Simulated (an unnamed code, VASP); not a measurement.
**Cross-check of TePtS between VASP and the unnamed code**

Aim: how closely do two programs agree when they are given the same cell, functional and k mesh? The cell is taken from a series of runs on this material, whose earlier steps may have relaxed, scaled, displaced or heated it; both programs get it as it stands.

Main program and level: unnamed code; plane waves, with VASP 6.6.1 beside it; zone-centre phonons at PBE.

## 1. The structure

The cell holds 3 atoms: 1 Pt, 1 S and 1 Te. Cell: a = 3.811 Å, b = 3.754 Å, c = 30.000 Å, α = 90.0°, β = 90.0°, γ = 120.5°. Vacuum lies along c.

Coordinates:

```xyz
3
Lattice="3.8107 0.0000 0.0000 -1.9053 3.2342 0.0000 0.0000 0.0000 30.0000" Properties=species:S:1:pos:R:3
Pt    0.0000    0.0029   10.0528
S     0.0000    2.1686   11.2570
Te    1.9053    1.0627    8.5902
```

## 2. VASP: zone-centre phonons, PBE, pair 1

Second derivatives magnify differences that forces hide, and they need a tight electronic threshold.

Lines of VASP's logs that name or quote its potential files are left out.

INCAR reads:

```
SYSTEM = TePtS
PREC = Accurate
ENCUT = 500
EDIFF = 1E-08
NELM = 120
ISMEAR = 0
SIGMA = 0.01
LREAL = .FALSE.
ALGO = Normal
GGA = PE
NBANDS = 17
LASPH = .TRUE.
LORBIT = 11
LWAVE = .FALSE.
LCHARG = .FALSE.
ISIF = 2
LDIPOL = .TRUE.
IDIPOL = 3
DIPOL = 0.5 0.5 0.332
LVHAR = .TRUE.
IBRION = 8
GGA_COMPAT = .FALSE.
EFERMI = MIDGAP
NELMDL = -8
KPAR = 2
```

POSCAR reads:

```
TePtS
1.0
    3.8106982977      0.0000000000      0.0000000000
   -1.9053491489      3.2341583014      0.0000000000
    0.0000000000      0.0000000000     30.0000000000
Pt S Te
1 1 1
Direct
    0.0004499356      0.0008998712      0.3350942099
    0.3352626499      0.6705252998      0.3752328795
    0.6642874145      0.3285748290      0.2863395772
```

KPOINTS reads:

```
Automatic mesh
0
Gamma
9 9 1
0 0 0
```

PAW data sets: Pt, S and Te (PBE family, release 64).

The run is started by

```bash
$ mpirun -np 2 vasp_std
```

Numbers of over 12 decimals in the logs are rounded to 6 here.

The log of the run:

```text
[banner, memory and clock lines left out]
running    2 mpi-ranks, on    1 nodes
 distrk:  each k-point on    1 cores,    2 groups
 distr:  one band on    1 cores,    1 groups

 POSCAR found type information on POSCAR PtS Te
 POSCAR found :  3 types and       3 ions
 LDA part: xc-table for (Slater+PW92), standard interpolation
 POSCAR, INCAR and KPOINTS ok, starting setup
 FFT: planning ... GRIDC
 FFT: planning ... GRID_SOFT
 FFT: planning ... GRID
 WAVECAR not read
 entering main loop
       N       E                     dE             d eps       ncg     rms          rms(c)
DAV:   1     0.167839067598E+03    0.16784E+03   -0.65238E+03   850   0.868E+02
DAV:   2     0.435235270868E+01   -0.16349E+03   -0.15487E+03  1461   0.153E+02
DAV:   3    -0.148717842105E+02   -0.19224E+02   -0.19107E+02  1096   0.671E+01
DAV:   4    -0.152338842109E+02   -0.36210E+00   -0.36152E+00  1133   0.111E+01
DAV:   5    -0.152431484075E+02   -0.92642E-02   -0.92631E-02  1323   0.174E+00
DAV:   6    -0.152433034953E+02   -0.15509E-03   -0.15509E-03  1224   0.175E-01
DAV:   7    -0.152433053125E+02   -0.18171E-05   -0.18170E-05  1341   0.202E-02
DAV:   8    -0.152433053404E+02   -0.27935E-07   -0.27954E-07  1224   0.220E-03    0.136E+01
DAV:   9    -0.143723384598E+02    0.87097E+00   -0.54865E+00  1163   0.213E+01    0.883E+00
DAV:  10    -0.142715839050E+02    0.10075E+00   -0.23211E+00  1012   0.114E+01    0.353E+00
DAV:  11    -0.141918864934E+02    0.79697E-01   -0.37938E-01  1146   0.429E+00    0.676E-01
DAV:  12    -0.141906976406E+02    0.11889E-02   -0.73199E-02  1097   0.185E+00    0.451E-01
DAV:  13    -0.141896337075E+02    0.10639E-02   -0.93246E-03  1199   0.536E-01    0.235E-01
DAV:  14    -0.141897203570E+02   -0.86649E-04   -0.97474E-04  1235   0.214E-01    0.153E-01
[...]
DAV:  26    -0.141899713599E+02   -0.96129E-06   -0.26691E-08   832   0.337E-04    0.126E-04
DAV:  27    -0.141899716574E+02   -0.29747E-06   -0.33063E-09   943   0.175E-04    0.845E-05
DAV:  28    -0.141899719050E+02   -0.24760E-06   -0.22260E-09   836   0.135E-04    0.712E-05
DAV:  29    -0.141899719387E+02   -0.33708E-07    0.25392E-11   894   0.618E-05    0.584E-05
DAV:  30    -0.141899719785E+02   -0.39825E-07   -0.41222E-11   799   0.576E-05    0.328E-05
DAV:  31    -0.141899719908E+02   -0.12316E-07    0.20710E-10   808   0.265E-05    0.139E-05
DAV:  32    -0.141899720022E+02   -0.11368E-07    0.24190E-10   799   0.207E-05    0.144E-05
DAV:  33    -0.141899720059E+02   -0.37223E-08    0.28514E-10   885   0.121E-05
   1 F= -.14189972E+02 E0= -.14189972E+02  d E =0.000000E+00
 Linear response reoptimize wavefunctions to high precision
DAV:   1    -0.141899720084E+02   -0.24700E-08    0.28658E-10   799   0.944E-06
DAV:   2    -0.141899720084E+02   -0.42746E-10    0.29369E-10   948   0.242E-06
 Linear response DOF=           9
 Linear response progress:
  Degree of freedom:   1/  9
       N       E                     dE             d eps       ncg     rms          rms(c)
RMM:   1    -0.254006978489E+00   -0.25401E+00   -0.25391E-01  2558   0.335E+00
RMM:   2    -0.247821671928E+00    0.61853E-02   -0.74431E-03  2158   0.525E-01    0.215E-01
RMM:   3    -0.247727560067E+00    0.94112E-04   -0.42385E-04  2147   0.130E-01    0.132E-01
RMM:   4    -0.248353743038E+00   -0.62618E-03   -0.71864E-04  2239   0.152E-01    0.227E-02
RMM:   5    -0.248301346887E+00    0.52396E-04   -0.46203E-05  2244   0.424E-02    0.102E-02
RMM:   6    -0.248299532433E+00    0.18145E-05   -0.10256E-05  2336   0.175E-02    0.234E-03
RMM:   7    -0.248288239933E+00    0.11293E-04   -0.15067E-06  2424   0.739E-03    0.146E-03
RMM:   8    -0.248279087584E+00    0.91523E-05   -0.14537E-07  2382   0.204E-03    0.421E-04
RMM:   9    -0.248275652388E+00    0.34352E-05    0.42894E-08  2468   0.102E-03    0.243E-04
RMM:  10    -0.248276400359E+00   -0.74797E-06    0.30788E-07  2480   0.457E-04    0.649E-05
[...]
RMM:  10    -0.994479025155E-01    0.84084E-07    0.12431E-08  2515   0.836E-05    0.260E-05
RMM:  11    -0.994479104794E-01   -0.79639E-08    0.25105E-08  2542   0.420E-05    0.737E-06
 first order change of Fermi-energy  -0.50191E-03
 force on displaced ion       2 direction 1 :  -5.927   0.000   0.001
 Linear response progress:
  Degree of freedom:   5/  9
       N       E                     dE             d eps       ncg     rms          rms(c)
RMM:   1    -0.100814733953E+00   -0.10081E+00    0.22929E-02  2057   0.200E+00
RMM:   2    -0.989112215252E-01    0.19035E-02   -0.29484E-03  1395   0.320E-01    0.141E-01
RMM:   3    -0.989838259409E-01   -0.72604E-04   -0.12695E-04  1375   0.704E-02    0.756E-02
RMM:   4    -0.991423726780E-01   -0.15855E-03   -0.43073E-05  1449   0.374E-02    0.124E-02
RMM:   5    -0.991432125188E-01   -0.83984E-06   -0.44427E-06  1535   0.106E-02    0.601E-03
RMM:   6    -0.991328504365E-01    0.10362E-04   -0.14079E-06  1521   0.520E-03    0.279E-03
RMM:   7    -0.991258711279E-01    0.69793E-05   -0.29577E-08  1517   0.200E-03    0.888E-04
RMM:   8    -0.991302062510E-01   -0.43351E-05   -0.62689E-09  1518   0.820E-04    0.303E-04
RMM:   9    -0.991307387966E-01   -0.53255E-06    0.12343E-08  1546   0.287E-04    0.964E-05
RMM:  10    -0.991305673873E-01    0.17141E-06    0.84677E-09  1550   0.921E-05    0.502E-05
[...]
RMM:   9    -0.128843600343E+00   -0.31690E-04   -0.77252E-07  1522   0.306E-03    0.138E-03
RMM:  10    -0.128888028267E+00   -0.44428E-04   -0.13808E-06  1530   0.343E-03    0.781E-04
RMM:  11    -0.128915999202E+00   -0.27971E-04   -0.10123E-06  1586   0.244E-03    0.313E-04
RMM:  12    -0.128920422447E+00   -0.44232E-05   -0.44667E-07  1575   0.727E-04    0.219E-04
RMM:  13    -0.128923938056E+00   -0.35156E-05   -0.16303E-06  1622   0.970E-04    0.134E-04
RMM:  14    -0.128923402236E+00    0.53582E-06   -0.13868E-06  1635   0.402E-04    0.679E-05
[...]
RMM:  19    -0.128919959698E+00    0.16694E-06    0.59035E-08  1579   0.294E-05    0.351E-06
RMM:  20    -0.128919928602E+00    0.31096E-07    0.32368E-08  1546   0.225E-05    0.158E-06
RMM:  21    -0.128919957462E+00   -0.28859E-07    0.42860E-08  1483   0.119E-05    0.964E-07
RMM:  22    -0.128919998876E+00   -0.41414E-07    0.41072E-09  1460   0.109E-05    0.750E-07
RMM:  23    -0.128920039058E+00   -0.40182E-07   -0.11381E-08  1467   0.103E-05    0.654E-07
RMM:  24    -0.128920087436E+00   -0.48377E-07   -0.14237E-09  1458   0.102E-05    0.572E-07
RMM:  25    -0.128920103788E+00   -0.16353E-07    0.27095E-09  1414   0.995E-06    0.293E-07
RMM:  26    -0.128920109148E+00   -0.53590E-08    0.20684E-09  1423   0.987E-06    0.856E-08
 first order change of Fermi-energy  -0.30899E+00
 force on displaced ion       2 direction 3 :   0.000  -0.070  -8.859
 Linear response progress:
  Degree of freedom:   7/  9
       N       E                     dE             d eps       ncg     rms          rms(c)
RMM:   1    -0.403546242764E-01   -0.40355E-01    0.28902E-02  3464   0.104E+00
RMM:   2    -0.401503801886E-01    0.20424E-03   -0.18012E-03  2356   0.215E-01    0.894E-02
RMM:   3    -0.401074265440E-01    0.42954E-04   -0.82625E-05  2245   0.543E-02    0.569E-02
RMM:   4    -0.400742156210E-01    0.33211E-04   -0.22641E-05  2375   0.329E-02    0.670E-03
RMM:   5    -0.400664774398E-01    0.77382E-05   -0.14942E-06  2481   0.676E-03    0.373E-03
RMM:   6    -0.400588894381E-01    0.75880E-05   -0.74450E-07  2451   0.306E-03    0.955E-04
RMM:   7    -0.400585437510E-01    0.34569E-06   -0.37758E-08  2494   0.766E-04    0.560E-04
RMM:   8    -0.400584873140E-01    0.56437E-07    0.21022E-08  2504   0.327E-04    0.267E-04
RMM:   9    -0.400584326549E-01    0.54659E-07    0.10071E-07  2518   0.130E-04    0.995E-05
RMM:  10    -0.400584197441E-01    0.12911E-07   -0.21263E-08  2535   0.592E-05    0.371E-05
RMM:  11    -0.400584274042E-01   -0.76601E-08   -0.90349E-09  2533   0.340E-05    0.759E-06
 first order change of Fermi-energy  -0.54056E-03
 force on displaced ion       3 direction 1 :  -8.441  -0.001   0.000
 Linear response progress:
  Degree of freedom:   8/  9
       N       E                     dE             d eps       ncg     rms          rms(c)
RMM:   1    -0.400251125334E-01   -0.40025E-01    0.26701E-02  2108   0.104E+00
RMM:   2    -0.397598018688E-01    0.26531E-03   -0.17425E-03  1424   0.212E-01    0.875E-02
RMM:   3    -0.397145315042E-01    0.45270E-04   -0.82190E-05  1386   0.533E-02    0.554E-02
RMM:   4    -0.396779124833E-01    0.36619E-04   -0.26995E-05  1475   0.323E-02    0.728E-03
RMM:   5    -0.396701478695E-01    0.77646E-05   -0.24517E-06  1531   0.837E-03    0.434E-03
RMM:   6    -0.396661430364E-01    0.40048E-05   -0.57147E-07  1511   0.360E-03    0.254E-03
RMM:   7    -0.396616694358E-01    0.44736E-05   -0.45684E-08  1511   0.202E-03    0.685E-04
RMM:   8    -0.396616172430E-01    0.52193E-07    0.78006E-09  1543   0.620E-04    0.357E-04
RMM:   9    -0.396615249014E-01    0.92342E-07    0.61106E-09  1536   0.297E-04    0.133E-04
RMM:  10    -0.396614557612E-01    0.69140E-07    0.17794E-08  1551   0.947E-05    0.584E-05
RMM:  11    -0.396614398319E-01    0.15929E-07    0.75861E-09  1532   0.592E-05    0.104E-05
RMM:  12    -0.396614534177E-01   -0.13586E-07   -0.22366E-08  1589   0.169E-05    0.465E-06
RMM:  13    -0.396614628021E-01   -0.93844E-08   -0.86392E-09  1542   0.110E-05    0.200E-06
 first order change of Fermi-energy  -0.41168E+00
 force on displaced ion       3 direction 2 :   0.000  -8.511  -0.069
 Linear response progress:
  Degree of freedom:   9/  9
       N       E                     dE             d eps       ncg     rms          rms(c)
RMM:   1    -0.800471074933E-01   -0.80047E-01    0.30041E-02  2340   0.120E+00
RMM:   2    -0.757940611887E-01    0.42530E-02   -0.30114E-03  1520   0.333E-01    0.240E-01
RMM:   3    -0.742622012039E-01    0.15319E-02   -0.14867E-02  1592   0.447E-01    0.253E-01
RMM:   4    -0.715888720505E-01    0.26733E-02   -0.19272E-03  1499   0.193E-01    0.908E-02
RMM:   5    -0.714909674453E-01    0.97905E-04   -0.37966E-04  1517   0.857E-02    0.324E-02
RMM:   6    -0.715903727710E-01   -0.99405E-04   -0.11941E-05  1549   0.183E-02    0.177E-02
RMM:   7    -0.716930082456E-01   -0.10264E-03   -0.43462E-06  1540   0.110E-02    0.561E-03
RMM:   8    -0.717212945713E-01   -0.28286E-04   -0.12803E-06  1546   0.561E-03    0.346E-03
RMM:   9    -0.717539904842E-01   -0.32696E-04   -0.72549E-07  1534   0.323E-03    0.222E-03
RMM:  10    -0.718155423372E-01   -0.61552E-04   -0.18651E-06  1533   0.417E-03    0.928E-04
RMM:  11    -0.718272331644E-01   -0.11691E-04   -0.55706E-07  1592   0.170E-03    0.406E-04
RMM:  12    -0.718462897574E-01   -0.19057E-04   -0.69615E-07  1562   0.155E-03    0.256E-04
RMM:  13    -0.718471655493E-01   -0.87579E-06   -0.88917E-07  1638   0.801E-04    0.124E-04
RMM:  14    -0.718499147642E-01   -0.27492E-05   -0.37977E-07  1655   0.739E-04    0.744E-05
[...]
RMM:  19    -0.718460098954E-01    0.30324E-06    0.51924E-08  1619   0.458E-05    0.722E-06
RMM:  20    -0.718460237303E-01   -0.13835E-07    0.16840E-08  1565   0.200E-05    0.212E-06
RMM:  21    -0.718460442207E-01   -0.20490E-07    0.87174E-09  1501   0.863E-06    0.150E-06
RMM:  22    -0.718461485849E-01   -0.10436E-06   -0.20488E-09  1507   0.111E-05    0.176E-06
RMM:  23    -0.718461617527E-01   -0.13168E-07   -0.48979E-09  1392   0.632E-06    0.119E-06
RMM:  24    -0.718462141445E-01   -0.52392E-07   -0.75104E-09  1473   0.700E-06    0.620E-07
RMM:  25    -0.718462289796E-01   -0.14835E-07   -0.13805E-08  1344   0.605E-06    0.354E-07
RMM:  26    -0.718462367787E-01   -0.77990E-08   -0.80836E-09  1360   0.605E-06    0.149E-07
 first order change of Fermi-energy  -0.33863E+00
 force on displaced ion       3 direction 3 :   0.000  -0.076  -9.731
 Linear response finished
```

Parts of OUTCAR (step 2):

```text
ion  position               nearest neighbor table
   1  0.000  0.001  0.335-   2 2.48   2 2.49   2 2.49   3 2.62   3 2.63   3 2.63
   2  0.335  0.671  0.375-   1 2.48   1 2.49   1 2.49
   3  0.664  0.329  0.286-   1 2.62   1 2.63   1 2.63

  LATTYP: Found a base centered orthorhombic cell.
 ALAT       =     3.8106982977
 B/A-ratio  =     1.6974097915
 C/A-ratio  =     7.8725728610

 Subroutine GETGRP returns: Found  2 space group operations
 (whereof  2 operations were pure point group operations)

The static configuration has the point symmetry C_1h.

 Found     25 irreducible k-points:

   k-points           NKPTS =     25   k-points in BZ     NKDIM =     25   number of bands    NBANDS=     17

   dimension x,y,z NGX =    28 NGY =   28 NGZ =  224
   dimension x,y,z NGXF=    56 NGYF=   56 NGZF=  448

   ENCUT  =  500.0 eV  36.75 Ry    6.06 a.u.   6.95  6.84 54.70*2*pi/ulx,y,z

   NELECT =      22.0000    total number of electrons

 k-points in reciprocal lattice and weights: Automatic mesh
   0.00000000  0.00000000  0.00000000       0.012
   0.11111111  0.00000000  0.00000000       0.049
   0.22222222  0.00000000  0.00000000       0.049
   0.33333333  0.00000000  0.00000000       0.049
   0.44444444  0.00000000  0.00000000       0.049
   0.00000000  0.11111111  0.00000000       0.025
   0.11111111  0.11111111  0.00000000       0.049
   0.22222222  0.11111111  0.00000000       0.049
   0.33333333  0.11111111  0.00000000       0.049
[...]
0.00000000  0.44444444  0.00000000       0.025
   0.11111111  0.44444444  0.00000000       0.025

 dipolmoment           0.000000      0.000000      0.102107 electrons x Angstroem

 average (electrostatic) potential at core
       1 -77.5855       2 -94.5944       3 -97.8095

  Total        0.1388740      0.8790753     -0.1016391     -0.0000000     -0.0015826      0.0000000
  in kB        0.6017892      3.8093384     -0.4404373     -0.0000000     -0.0068581      0.0000000
  external PRESSURE =       1.3235634 kB  Pullay stress =       0.0000000 kB

  energy-cutoff  :      500.00
  volume of cell :      369.73
      direct lattice vectors                 reciprocal lattice vectors
     3.810698298  0.000000000  0.000000000     0.262419095  0.154599730  0.000000000
    -1.905349149  3.234158301  0.000000000     0.000000000  0.309199460  0.000000000
     0.000000000  0.000000000 30.000000000     0.000000000  0.000000000  0.033333333

 POSITION                                       TOTAL-FORCE (eV/Angst)
 -----------------------------------------------------------------------------------
     -0.00000      0.00291     10.05283        -0.000000      0.000019     -0.001443
     -0.00000      2.16858     11.25699         0.000000     -0.000620     -0.030109
      1.90535      1.06266      8.59019        -0.000000      0.000602      0.031551
 -----------------------------------------------------------------------------------
    total drift:                               -0.000000      0.000162     -0.000275

 Eigenvectors and eigenvalues of the dynamical matrix
 ----------------------------------------------------

   1 f  =    8.713985 THz    54.751581 2PiTHz  290.667242 cm-1    36.038129 meV
             X         Y         Z           dx          dy          dz
     -0.000000  0.002910 10.052826    -0.000000    0.012071    0.350515
     -0.000000  2.168585 11.256986     0.000000   -0.026839   -0.935820
      1.905349  1.062663  8.590187     0.000000   -0.001379    0.022624

   2 f  =    7.507544 THz    47.171291 2PiTHz  250.424716 cm-1    31.048694 meV
             X         Y         Z           dx          dy          dz
     -0.000000  0.002910 10.052826    -0.000000    0.429027   -0.009189
     -0.000000  2.168585 11.256986     0.000000   -0.899285    0.027918
      1.905349  1.062663  8.590187     0.000000   -0.079671   -0.003395

   3 f  =    7.271258 THz    45.686660 2PiTHz  242.543052 cm-1    30.071492 meV
             X         Y         Z           dx          dy          dz
     -0.000000  0.002910 10.052826    -0.433049   -0.000000    0.000000
     -0.000000  2.168585 11.256986     0.897275    0.000000   -0.000000
      1.905349  1.062663  8.590187     0.085823    0.000000    0.000000

   4 f  =    5.305839 THz    33.337569 2PiTHz  176.983737 cm-1    21.943177 meV
             X         Y         Z           dx          dy          dz
     -0.000000  0.002910 10.052826     0.000000   -0.033154   -0.550083
     -0.000000  2.168585 11.256986     0.000000   -0.023729   -0.186246
      1.905349  1.062663  8.590187    -0.000000    0.052922    0.811331

   5 f  =    5.013522 THz    31.500889 2PiTHz  167.233097 cm-1    20.734252 meV
             X         Y         Z           dx          dy          dz
     -0.000000  0.002910 10.052826    -0.000000    0.514524   -0.036485
     -0.000000  2.168585 11.256986    -0.000000    0.315599   -0.013599
      1.905349  1.062663  8.590187     0.000000   -0.794485    0.054220

   6 f  =    4.993419 THz    31.374576 2PiTHz  166.562522 cm-1    20.651112 meV
             X         Y         Z           dx          dy          dz
     -0.000000  0.002910 10.052826    -0.512438   -0.000000    0.000000
     -0.000000  2.168585 11.256986    -0.323405   -0.000000    0.000000
      1.905349  1.062663  8.590187     0.795498    0.000000   -0.000000

   7 f/i=    0.000534 THz     0.003354 2PiTHz    0.017804 cm-1     0.002207 meV
             X         Y         Z           dx          dy          dz
     -0.000000  0.002910 10.052826    -0.000000    0.741591    0.000844
     -0.000000  2.168585 11.256986    -0.000000    0.300666    0.000390
      1.905349  1.062663  8.590187    -0.000000    0.599702    0.000642

   8 f/i=    0.001049 THz     0.006593 2PiTHz    0.034999 cm-1     0.004339 meV
             X         Y         Z           dx          dy          dz
     -0.000000  0.002910 10.052826     0.741536    0.000000    0.000000
     -0.000000  2.168585 11.256986     0.300510    0.000000    0.000000
      1.905349  1.062663  8.590187     0.599848    0.000000    0.000000

   9 f/i=    0.138690 THz     0.871417 2PiTHz    4.626211 cm-1     0.573577 meV
             X         Y         Z           dx          dy          dz
     -0.000000  0.002910 10.052826    -0.000000    0.000501   -0.757055
     -0.000000  2.168585 11.256986    -0.000000    0.000857   -0.297639
      1.905349  1.062663  8.590187    -0.000000    0.000833   -0.581617

 ELASTIC MODULI CONTR FROM IONIC RELAXATION (kBar)
 Direction    XX          YY          ZZ          XY          YZ          ZX
 --------------------------------------------------------------------------------
 XX        -155.4273    -84.9162   -142.2378      0.0000     64.3271     -0.0000
 YY         -84.9162   -164.7473   -143.7901      0.0000    -73.9333      0.0000
 ZZ        -142.2378   -143.7901   -170.6877      0.0000     -0.9754      0.0000
 XY           0.0000      0.0000      0.0000    -38.4628      0.0000     64.4326
 YZ          64.3271    -73.9333     -0.9754      0.0000   -131.6369      0.0000
 ZX          -0.0000      0.0000      0.0000     64.4326      0.0000   -111.3481
 --------------------------------------------------------------------------------

 vacuum level on the upper side and lower side of the slab         2.946         1.446
```

## Rerun: the dipole correction in a response run

The input of VASP's phonon run in step 2 combines linear response (IBRION = 8) with the dipole correction (LDIPOL). VASP doesn't warn of that, but in this version the combination can spoil the modes that move atoms along the normal.

The rerun leaves the dipole correction out. Changes to INCAR:

```diff
-LDIPOL = .TRUE.
-IDIPOL = 3
-DIPOL = 0.5 0.5 0.332
-LVHAR = .TRUE.
-KPAR = 2
+KPAR = 8
```

KPAR shares the k points among the ranks. The runs of the test:

| run | LDIPOL |
| --- | --- |
| first run | on |
| rerun | off |
| finite displacements | on |

The modes in cm⁻¹, with imaginary ones negative and each column sorted, so that a row need not be the same vibration throughout:

| no. | first run | rerun | finite displacements |
| --- | --- | --- | --- |
| 1 | -4.6 | 0.0 | 0.0 |
| 2 | 0.0 | 0.0 | 0.0 |
| 3 | 0.0 | 0.0 | 0.0 |
| 4 | 166.6 | 166.6 | 166.6 |
| 5 | 167.2 | 167.3 | 167.2 |
| 6 | 177.0 | 177.8 | 177.6 |
| 7 | 242.5 | 242.6 | 242.5 |
| 8 | 250.4 | 250.4 | 250.5 |
| 9 | 290.7 | 289.1 | 289.2 |

Finite displacements (IBRION = 6) are an independent check, and do work with the dipole correction. Row by row, the rerun and that check differ by at most 0.2 cm⁻¹. The first run was on 2 MPI ranks of Intel Xeon Platinum 8259CL at 2.50GHz (Skylake/Cascade Lake), shared host. The new runs used another build of VASP 6.6.1, on 8 MPI ranks of AMD EPYC (Zen 3) in a virtual machine, shared host.

Row by row, the first run and the rerun differ by at most 4.6 cm⁻¹. The other numbers above are still those of the first settings.

(Continued in part 2 of 3.)

[Lines on the potential files, build, host, timing and source positions are cut from VASP's logs without a mark.]

[Logs are printed without paths, hosts, clocks, repeated set-up lines and the standing remarks that a program may print on its own settings, such as how far it seeks lower states.]

[Hosts, paths, dates, database ids (printed as entryN), source tags and the programs' standing remarks are cut or masked in the printed files.]
